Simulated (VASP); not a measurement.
# SrTiO3 (Tausonite): quasiparticle gap under strain, part 4 of 5

How does the quasiparticle gap of SrTiO3 (Tausonite) follow strain, and does the starting functional get the slope right? The cell has space group Pm-3m. The start is a cell from a database of measured crystal structures.

VASP 6.6.1, plane waves and PAW; the level of theory is named at each step.

So far, quasiparticle gap on the mesh (eV): step 5 (G0W0) 3.62. Also gap on the k-mesh (eV): step 4 (empty bands) 1.86; step 6 (ground state of a strained cell, scale 0.94) 1.97.

**8. G0W0, scale 0.94**

This step: G0W0 on PBE, no spin polarisation; plane waves and PAW (Sr_sv_GW, Ti_sv_GW, O_GW) (VASP 6.6.1).

G0W0 on the strained cell, with unchanged settings.

Input file INCAR:

```
SYSTEM = SrTiO3
PREC = Accurate
ENCUT = 440
ISMEAR = 0
SIGMA = 0.01
LREAL = .FALSE.
GGA = PE
NBANDS = 184
LASPH = .TRUE.
ALGO = EVGW0
NELMGW = 1
ENCUTGW = 120
NOMEGA = 48
PRECFOCK = Fast
NBANDSGW = 32
LWAVE = .FALSE.
LCHARG = .FALSE.
```

Input file POSCAR:

```
SrTiO3
1.0
    3.8255580386      0.0000000000      0.0000000000
    0.0000000000      3.8255580386      0.0000000000
    0.0000000000      0.0000000000      3.8255580386
Sr Ti O
1 1 3
Direct
    0.5000000000      0.5000000000      0.5000000000
    0.0000000000      0.0000000000      0.0000000000
    0.5000000000      0.0000000000      0.0000000000
    0.0000000000      0.5000000000      0.0000000000
    0.0000000000      0.0000000000      0.5000000000
```

Input file KPOINTS:

```
Automatic mesh
0
Gamma
4 4 4
0 0 0
```

Potentials, in the order of the species: Sr_sv_GW, Ti_sv_GW and O_GW (PBE family, release 64).

Command:

```sh
mpirun -np 8 vasp_std
```

What it wrote:

```text
[banner, memory and clock lines left out]
running    8 mpi-ranks, on    1 nodes
[...]
[... a notice as in an earlier step ...]

 [... a notice as in an earlier step ...]

 LDA part: xc-table for (Slater+PW92), standard interpolation
 found WAVECAR, reading the header
 POSCAR, INCAR and KPOINTS ok, starting setup
[...]
reading WAVECAR
 the WAVECAR file was read successfully
 initial charge from wavefunction
 available memory per node:     57.03 GB, setting MAXMEM to     58394

[... 5 lines left out ...]
 the WAVEDER file was read successfully
energies w=
    0.000    0.000    0.846    0.000    1.689    0.000    2.525    0.000
    3.351    0.000    4.165    0.000    4.965    0.000    5.751    0.000
    6.522    0.000    7.279    0.000    8.022    0.000    8.753    0.000
[...]
total number of BLAS operations       1007.50 Gflops
NQ=   6    0.5000    0.5000    0.0000,
|.........|.........|.........|.........|.........|.........|.........|.........
[... 15 lines left out ...]
|.........|.........|.........|.........|.........|.........|.........|.........
 performed       8303000 updates of chi_q(r,r)
 total number of BLAS operations       1891.11 Gflops
 resolving degeneracies of screened two electron integrals

 calculate QP shifts <psi_nk| G(iteration)W_0 |psi_nk>: iteration 1
 entering main loop
```

Elapsed: 2.2 min, on 8 MPI ranks of Intel Xeon Platinum 8488C (Sapphire Rapids), shared host; peak memory 1.9 GiB; 16 min of CPU time.

From OUTCAR (step 8):

```text
 QP shifts <psi_nk| G(iteration)W_0 |psi_nk>: iteration 1
 for sc-GW calculations column KS-energies equals QP-energies in previous step
 and V_xc(KS)=  KS-energies - (<T + V_ion + V_H > + <T+V_H+V_ion>^1  + <V_x>^1)
 k-point   1 :       0.0000    0.0000    0.0000
  band No.  KS-energies  QP-energies   sigma(KS)   V_xc(KS)     V^pw_x(r,r')   Z            occupation Imag(sigma)
    ...
     17       4.3185       3.8057     -19.5386     -18.8365     -24.1753       0.7303       2.0000       0.4033
     18       5.2968       4.9376     -20.9934     -20.5107     -25.4448       0.7441       2.0000       0.3338
     19       5.2968       4.9376     -20.9934     -20.5107     -25.4448       0.7441       2.0000       0.3338
     20       5.2968       4.9376     -20.9934     -20.5107     -25.4448       0.7441       2.0000       0.3338
     21       7.5764       8.9992     -16.4623     -18.3534     -10.7381       0.7524       0.0000      -0.2649
     22       7.5764       8.9992     -16.4623     -18.3534     -10.7381       0.7524       0.0000      -0.2649
     23       7.5764       8.9992     -16.4623     -18.3534     -10.7381       0.7524       0.0000      -0.2649
     24      10.3631      12.2397     -19.0395     -21.5618     -13.2923       0.7440       0.0000      -0.2694
    ...

[... 2 parts as in an earlier step ...]

[... 1 further part left out ...]
[key lines of the parts left out:]
E-fermi :   6.5892
```

The gap is now 3.772 eV, +156 meV against the unstrained cell. Spin-orbit coupling is left out.

**9. Ground state of a strained cell, scale 0.97**

This step: PBE, no spin polarisation; plane waves and PAW (Sr_sv_GW, Ti_sv_GW, O_GW) (VASP 6.6.1).

The volume is scaled by 0.97, at the same cutoff, mesh and band count, and the chain is run again.

Input file INCAR:

```
SYSTEM = SrTiO3
PREC = Accurate
ENCUT = 440
EDIFF = 1E-08
NELM = 100
ISMEAR = 0
SIGMA = 0.01
LREAL = .FALSE.
ALGO = Normal
GGA = PE
NBANDS = 26
LASPH = .TRUE.
LORBIT = 11
LWAVE = .TRUE.
LCHARG = .FALSE.
KPAR = 8
```

POSCAR, as its differences from that of step 8:

```diff
@@ -2,5 +2,5 @@
 1.0
-    3.8255580386      0.0000000000      0.0000000000
-    0.0000000000      3.8255580386      0.0000000000
-    0.0000000000      0.0000000000      3.8255580386
+    3.8658300301      0.0000000000      0.0000000000
+    0.0000000000      3.8658300301      0.0000000000
+    0.0000000000      0.0000000000      3.8658300301
 Sr Ti O
```

KPOINTS is that of step 8.

Command:

```sh
mpirun -np 8 vasp_std
```

What it wrote:

```text
[... set-up lines as in an earlier step ...]
 entering main loop
       N       E                     dE             d eps       ncg     rms          rms(c)
DAV:   1     0.483941218317E+03    0.48394E+03   -0.19350E+04   592   0.144E+03
DAV:   2    -0.120034686564E+02   -0.49594E+03   -0.47907E+03   862   0.672E+02
DAV:   3    -0.597604216517E+02   -0.47757E+02   -0.47355E+02   832   0.239E+02
DAV:   4    -0.614988932407E+02   -0.17385E+01   -0.17343E+01   960   0.379E+01
[...]
DAV:  18    -0.470207779122E+02    0.65233E-06   -0.17099E-06   856   0.229E-02    0.546E-03
DAV:  19    -0.470207779017E+02    0.10502E-07   -0.11352E-07   776   0.330E-03    0.190E-03
DAV:  20    -0.470207779114E+02   -0.97580E-08   -0.32260E-09   480   0.106E-03
   1 F= -.47020778E+02 E0= -.47020778E+02  d E =-.289113E-82
 writing wavefunctions
```

It took 9.8 s on 8 MPI ranks; peak memory 1.5 GiB.

From OUTCAR (step 9):

```text
  Total        2.5500639      2.5500639      2.5500639      0.0000000      0.0000000     -0.0000000
  in kB       70.7185566     70.7185566     70.7185566      0.0000000      0.0000000     -0.0000000
  external PRESSURE =      70.7185566 kB  Pullay stress =       0.0000000 kB

 POSITION                                       TOTAL-FORCE (eV/Angst)
 -----------------------------------------------------------------------------------
      1.93292      1.93292      1.93292         0.000000      0.000000      0.000000
      0.00000      0.00000      0.00000         0.000000      0.000000      0.000000
      1.93292      0.00000      0.00000         0.000000      0.000000      0.000000
      0.00000      1.93292      0.00000         0.000000      0.000000      0.000000
      0.00000      0.00000      1.93292         0.000000      0.000000      0.000000
 -----------------------------------------------------------------------------------
    total drift:                               -0.000000      0.000000     -0.000000

  FREE ENERGIE OF THE ION-ELECTRON SYSTEM (eV)
  ---------------------------------------------------
  free  energy   TOTEN  =       -47.0207779114 eV

  energy  without entropy=      -47.0207779114  energy(sigma->0) =      -47.02077791

[... 1 part as in an earlier step ...]

[... 2 further parts left out ...]
[key lines of the parts left out:]
E-fermi :   5.4404
```

The run ends at a pressure of 7.07 GPa.

**10. Empty bands, scale 0.97**

The empty bands are made again, for the run that follows.

Input file INCAR:

```
SYSTEM = SrTiO3
PREC = Accurate
ENCUT = 440
ISMEAR = 0
SIGMA = 0.01
LREAL = .FALSE.
GGA = PE
NBANDS = 184
LASPH = .TRUE.
ALGO = Exact
NELM = 1
LWAVE = .TRUE.
LCHARG = .FALSE.
LOPTICS = .TRUE.
NEDOS = 1000
CSHIFT = 0.1
```

POSCAR is that of step 9.

KPOINTS is that of step 9.

Command:

```sh
mpirun -np 8 vasp_std
```

What it wrote:

```text
[... set-up lines as in an earlier step ...]
 entering main loop
       N       E                     dE             d eps       ncg     rms          rms(c)
DIA:   1    -0.470207779680E+02   -0.47021E+02    0.00000E+00     0   0.000E+00
   1 F= -.47020778E+02 E0= -.47020778E+02  d E =-.501849E-19
 writing wavefunctions
 optical routines
 imaginary and real dielectric function
 recalculating local potential from charge density
 direction            1
 direction            2
 direction            3
```

Elapsed: 9.6 s, on 8 MPI ranks; peak memory 1.5 GiB.

OUTCAR, selected parts (step 10):

```text
  Total        2.5519701      2.5519701      2.5519701      0.0000000      0.0000000     -0.0000000
  in kB       70.7714179     70.7714179     70.7714179      0.0000000      0.0000000     -0.0000000
  external PRESSURE =      70.7714179 kB  Pullay stress =       0.0000000 kB

 POSITION                                       TOTAL-FORCE (eV/Angst)
 -----------------------------------------------------------------------------------
      1.93292      1.93292      1.93292         0.000000      0.000000      0.000000
      0.00000      0.00000      0.00000         0.000000      0.000000      0.000000
      1.93292      0.00000      0.00000         0.000000      0.000000      0.000000
      0.00000      1.93292      0.00000         0.000000      0.000000      0.000000
      0.00000      0.00000      1.93292         0.000000      0.000000      0.000000
 -----------------------------------------------------------------------------------
    total drift:                                0.000000      0.000000     -0.000000

  FREE ENERGIE OF THE ION-ELECTRON SYSTEM (eV)
  ---------------------------------------------------
  free  energy   TOTEN  =       -47.0207779680 eV

  energy  without entropy=      -47.0207779680  energy(sigma->0) =      -47.02077797

[... 2 parts as in an earlier step ...]

[... 1 further part left out ...]
[key lines of the parts left out:]
E-fermi :   5.3655
```

**11. G0W0, scale 0.97**

This step: G0W0 on PBE, no spin polarisation; plane waves and PAW (Sr_sv_GW, Ti_sv_GW, O_GW) (VASP 6.6.1).

Input file INCAR:

```
SYSTEM = SrTiO3
PREC = Accurate
ENCUT = 440
ISMEAR = 0
SIGMA = 0.01
LREAL = .FALSE.
GGA = PE
NBANDS = 184
LASPH = .TRUE.
ALGO = EVGW0
NELMGW = 1
ENCUTGW = 120
NOMEGA = 48
PRECFOCK = Fast
NBANDSGW = 32
LWAVE = .FALSE.
LCHARG = .FALSE.
```

POSCAR is that of step 10.

KPOINTS is that of step 10.

Command:

```sh
mpirun -np 8 vasp_std
```

What it wrote:

```text
[banner, memory and clock lines left out]
running    8 mpi-ranks, on    1 nodes
[...]
[... a notice as in an earlier step ...]

 [... a notice as in an earlier step ...]

 LDA part: xc-table for (Slater+PW92), standard interpolation
 found WAVECAR, reading the header
 POSCAR, INCAR and KPOINTS ok, starting setup
[...]
reading WAVECAR
 the WAVECAR file was read successfully
 initial charge from wavefunction
 available memory per node:     57.14 GB, setting MAXMEM to     58510

[... 3 lines left out ...]

 calculate exact exchange contribution
 the WAVEDER file was read successfully
energies w=
    0.000    0.000    0.848    0.000    1.693    0.000    2.531    0.000
    3.359    0.000    4.175    0.000    4.977    0.000    5.765    0.000
    6.538    0.000    7.296    0.000    8.041    0.000    8.774    0.000
[...]
total number of BLAS operations       1055.02 Gflops
NQ=   6    0.5000    0.5000    0.0000,
|.........|.........|.........|.........|.........|.........|.........|.........
[... 15 lines left out ...]
|.........|.........|.........|.........|.........|.........|.........|.........
 performed       8303000 updates of chi_q(r,r)
 total number of BLAS operations       1963.30 Gflops
 resolving degeneracies of screened two electron integrals

 calculate QP shifts <psi_nk| G(iteration)W_0 |psi_nk>: iteration 1
 entering main loop
```

Elapsed: 2.5 min, on 8 MPI ranks; peak memory 1.9 GiB.

From OUTCAR (step 11):

```text
 QP shifts <psi_nk| G(iteration)W_0 |psi_nk>: iteration 1
 for sc-GW calculations column KS-energies equals QP-energies in previous step
 and V_xc(KS)=  KS-energies - (<T + V_ion + V_H > + <T+V_H+V_ion>^1  + <V_x>^1)
 k-point   1 :       0.0000    0.0000    0.0000
  band No.  KS-energies  QP-energies   sigma(KS)   V_xc(KS)     V^pw_x(r,r')   Z            occupation Imag(sigma)
    ...
     17       4.0779       3.5828     -19.4689     -18.7866     -24.1066       0.7257       2.0000       0.4153
     18       4.9737       4.6227     -20.8623     -20.3879     -25.3011       0.7399       2.0000       0.3444
     19       4.9737       4.6227     -20.8623     -20.3879     -25.3011       0.7399       2.0000       0.3444
     20       4.9737       4.6227     -20.8623     -20.3879     -25.3011       0.7399       2.0000       0.3444
     21       7.2219       8.6358     -16.4846     -18.3792     -10.7222       0.7463       0.0000      -0.2748
     22       7.2219       8.6358     -16.4846     -18.3792     -10.7222       0.7463       0.0000      -0.2748
     23       7.2219       8.6358     -16.4846     -18.3792     -10.7222       0.7463       0.0000      -0.2748
     24       9.8405      11.7081     -19.2915     -21.8350     -13.4894       0.7343       0.0000      -0.2823
    ...

[... 2 parts as in an earlier step ...]

[... 1 further part left out ...]
[key lines of the parts left out:]
E-fermi :   6.2636
```

The gap is now 3.694 eV, +78 meV against the unstrained cell. Spin-orbit coupling is left out.

**12. Ground state of a strained cell, scale 1.03**

This step: PBE, no spin polarisation; plane waves and PAW (Sr_sv_GW, Ti_sv_GW, O_GW) (VASP 6.6.1).

The volume is scaled by 1.03, at the same cutoff, mesh and band count, and the chain is run again.

Input file INCAR:

```
SYSTEM = SrTiO3
PREC = Accurate
ENCUT = 440
EDIFF = 1E-08
NELM = 100
ISMEAR = 0
SIGMA = 0.01
LREAL = .FALSE.
ALGO = Normal
GGA = PE
NBANDS = 26
LASPH = .TRUE.
LORBIT = 11
LWAVE = .TRUE.
LCHARG = .FALSE.
KPAR = 8
```

POSCAR, as its differences from that of step 11:

```diff
@@ -2,5 +2,5 @@
 1.0
-    3.8658300301      0.0000000000      0.0000000000
-    0.0000000000      3.8658300301      0.0000000000
-    0.0000000000      0.0000000000      3.8658300301
+    3.9439486534      0.0000000000      0.0000000000
+    0.0000000000      3.9439486534      0.0000000000
+    0.0000000000      0.0000000000      3.9439486534
 Sr Ti O
```

KPOINTS is that of step 11.

Command:

```sh
mpirun -np 8 vasp_std
```

What it wrote:

```text
[... set-up lines as in an earlier step ...]
 entering main loop
       N       E                     dE             d eps       ncg     rms          rms(c)
DAV:   1     0.506330972328E+03    0.50633E+03   -0.19430E+04   592   0.143E+03
DAV:   2    -0.132903970227E+02   -0.51962E+03   -0.50093E+03   884   0.688E+02
DAV:   3    -0.604150864518E+02   -0.47125E+02   -0.46734E+02   870   0.235E+02
DAV:   4    -0.620179584262E+02   -0.16029E+01   -0.15985E+01   880   0.367E+01
[...]
DAV:  19    -0.471205346543E+02   -0.43448E-07   -0.89157E-08   752   0.326E-03    0.101E-03
DAV:  20    -0.471205346769E+02   -0.22636E-07   -0.56729E-09   456   0.106E-03    0.106E-03
DAV:  21    -0.471205346741E+02    0.28144E-08   -0.28457E-09   436   0.791E-04
   1 F= -.47120535E+02 E0= -.47120535E+02  d E =-.100872E-28
 writing wavefunctions
```

Run time: 12 s. Hardware: 8 MPI ranks; peak memory 1.5 GiB; 70 s of CPU time.

From OUTCAR (step 12):

```text
  Total       -1.5676377     -1.5676377     -1.5676377     -0.0000000     -0.0000000      0.0000000
  in kB      -40.9413834    -40.9413834    -40.9413834     -0.0000000     -0.0000000      0.0000000
  external PRESSURE =     -40.9413834 kB  Pullay stress =       0.0000000 kB

 POSITION                                       TOTAL-FORCE (eV/Angst)
 -----------------------------------------------------------------------------------
      1.97197      1.97197      1.97197         0.000000      0.000000      0.000000
      0.00000      0.00000      0.00000         0.000000      0.000000      0.000000
      1.97197      0.00000      0.00000         0.000000      0.000000      0.000000
      0.00000      1.97197      0.00000         0.000000      0.000000      0.000000
      0.00000      0.00000      1.97197         0.000000      0.000000      0.000000
 -----------------------------------------------------------------------------------
    total drift:                               -0.000000      0.000000     -0.000000

  FREE ENERGIE OF THE ION-ELECTRON SYSTEM (eV)
  ---------------------------------------------------
  free  energy   TOTEN  =       -47.1205346741 eV

  energy  without entropy=      -47.1205346741  energy(sigma->0) =      -47.12053467

[... 1 part as in an earlier step ...]

[... 2 further parts left out ...]
[key lines of the parts left out:]
E-fermi :   4.8346
```

The run ends at a pressure of -4.09 GPa.

**13. Empty bands, scale 1.03**

The empty bands are made again, for the run that follows.

Input file INCAR:

```
SYSTEM = SrTiO3
PREC = Accurate
ENCUT = 440
ISMEAR = 0
SIGMA = 0.01
LREAL = .FALSE.
GGA = PE
NBANDS = 184
LASPH = .TRUE.
ALGO = Exact
NELM = 1
LWAVE = .TRUE.
LCHARG = .FALSE.
LOPTICS = .TRUE.
NEDOS = 1000
CSHIFT = 0.1
```

POSCAR is that of step 12.

KPOINTS is that of step 12.

Command:

```sh
mpirun -np 8 vasp_std
```

What it wrote:

```text
[... set-up lines as in an earlier step ...]
 entering main loop
       N       E                     dE             d eps       ncg     rms          rms(c)
DIA:   1    -0.471205346788E+02   -0.47121E+02    0.00000E+00     0   0.000E+00
   1 F= -.47120535E+02 E0= -.47120535E+02  d E =-.233802-114
 writing wavefunctions
 optical routines
 imaginary and real dielectric function
 recalculating local potential from charge density
 direction            1
 direction            2
 direction            3
```

It took 14 s on 8 MPI ranks; peak memory 1.6 GiB.

From OUTCAR (step 13):

```text
  Total       -1.5681965     -1.5681965     -1.5681965     -0.0000000     -0.0000000      0.0000000
  in kB      -40.9559779    -40.9559779    -40.9559779     -0.0000000     -0.0000000      0.0000000
  external PRESSURE =     -40.9559779 kB  Pullay stress =       0.0000000 kB

 POSITION                                       TOTAL-FORCE (eV/Angst)
 -----------------------------------------------------------------------------------
      1.97197      1.97197      1.97197         0.000000      0.000000      0.000000
      0.00000      0.00000      0.00000         0.000000      0.000000      0.000000
      1.97197      0.00000      0.00000         0.000000      0.000000      0.000000
      0.00000      1.97197      0.00000         0.000000      0.000000      0.000000
      0.00000      0.00000      1.97197         0.000000      0.000000      0.000000
 -----------------------------------------------------------------------------------
    total drift:                                0.000000      0.000000     -0.000000

  FREE ENERGIE OF THE ION-ELECTRON SYSTEM (eV)
  ---------------------------------------------------
  free  energy   TOTEN  =       -47.1205346788 eV

  energy  without entropy=      -47.1205346788  energy(sigma->0) =      -47.12053468

[... 2 parts as in an earlier step ...]

[... 1 further part left out ...]
[key lines of the parts left out:]
E-fermi :   4.9180
```

**Rerun on a finer frequency grid**

The main run discussed here is from an earlier part, so its input isn't shown above.

The log of the run of G0W0 on PBE for SrTiO3 with 184 bands and a gap of 3.616 eV flags a fault:

```text
|     Automatic setting of frequency mesh for GW failed. Frequency mesh       |
|     properly not suitable for determining QP energies. Consider             |
|     increasing number of kpoints.                                           |
```

With NOMEGA = 48 and the range left to VASP, the grid reaches 373 eV, and near 10 eV its points lie 0.71 eV apart. Its first step, 0.85 eV, is too large beside a starting gap of 1.86 eV. The warning suggests more k points, but the grid itself can be refined on the same mesh. Unless CSHIFT is set, fewer frequencies also mean a wider broadening of the response, and a wide broadening shifts the quasiparticle levels.

The rerun takes more frequencies, sets the end of the grid's dense part (OMEGAMAX), and fixes CSHIFT so that grid and broadening can be tested one at a time. After a fresh ground state and empty bands, the GW step runs with these changes:

```diff
-NOMEGA = 48
+NOMEGA = 768
+MAXMEM = 1400
+OMEGAMAX = 30
+CSHIFT = 0.2
```

MAXMEM only caps each rank's memory. One finer run alone wouldn't show convergence, so it is part of a series:

| run | NOMEGA | OMEGAMAX (eV) | CSHIFT (eV) | spacing near 10 eV (eV) | grid warning | gap (eV) | wall time |
| --- | --- | --- | --- | --- | --- | --- | --- |
| first run | 48 | default | default | 0.71 | yes | 3.616 | 1.9 min |
| the same again | 48 | default | default | 0.71 | yes | 3.617 | 22 min |
| test | 192 | 30 | 0.4 | 0.31 | no | 3.415 | 25 min |
| test | 192 | 30 | 0.2 | 0.31 | no | 3.371 | 23 min |
| test | 384 | 30 | 0.2 | 0.15 | no | 3.404 | 15 min |
| rerun | 768 | 30 | 0.2 | 0.08 | no | 3.401 | 9.6 min |

Doubling the grid from 384 to 768 points moves the gap by 3 meV, and the warning is gone. Halving the broadening from 0.4 to 0.2 eV moves it by 45 meV. The rerun is thus converged in the frequency integration to about 0.04 eV. Differences are taken before rounding. The first run was on 8 MPI ranks of Intel Xeon Platinum 8488C (Sapphire Rapids), shared host. The new runs used another build of VASP 6.6.1, on 8 MPI ranks of AMD EPYC (Zen 4) in a virtual machine, shared host.

Each of these GW runs was repeated in this way:

| run | first gap (eV) | rerun (eV) | change (eV) | direct gap (eV) | NOMEGA | last doubling (eV) | wall time, on various hosts |
| --- | --- | --- | --- | --- | --- | --- | --- |
| G0W0 on PBE, first cell vector 3.905 Å | 3.616 | 3.401 | -0.215 | 3.960 → 3.748 | 48 → 768 | -0.003 | 1.9 min (8 ranks) → 9.6 min (8 ranks) |
| G0W0 on PBE, first cell vector 3.826 Å (step 8) | 3.772 | 3.565 | -0.206 | 4.062 → 3.856 | 48 → 768 | -0.002 | 2.2 min (8 ranks) → 4.1 min (8 ranks) |
| G0W0 on PBE, first cell vector 3.866 Å (step 11) | 3.694 | 3.483 | -0.210 | 4.013 → 3.805 | 48 → 768 | -0.003 | 2.5 min (8 ranks) → 3 min (8 ranks) |

The coarse grids put every gap about 0.21 eV too high. The reruns' values replace them. Differences between these gaps change by up to 0.009 eV. Anything else that rests on VASP's first quasiparticle levels still carries the first grid's error. Convergence in the bands, the response cutoff and the k mesh is a separate matter, which this test doesn't settle.

[end of part 4 of 5]

[Lines on the potential files, build, host, timing and source positions are cut from VASP's logs without a mark.]

[Logs are printed without paths, hosts, clocks, repeated set-up lines and the standing remarks that a program may print on its own settings, such as how far it seeks lower states.]

[Hosts, paths, dates, database ids (printed as entryN), source tags and the programs' standing remarks are cut or masked in the printed files.]

[Pressures printed for these runs are not shown converged in the cutoff: they can be off by several GPa and have the wrong sign.]

[In band tables of VASP the shares of atoms and orbitals are scaled to a sum of 1 inside the atoms' spheres.]
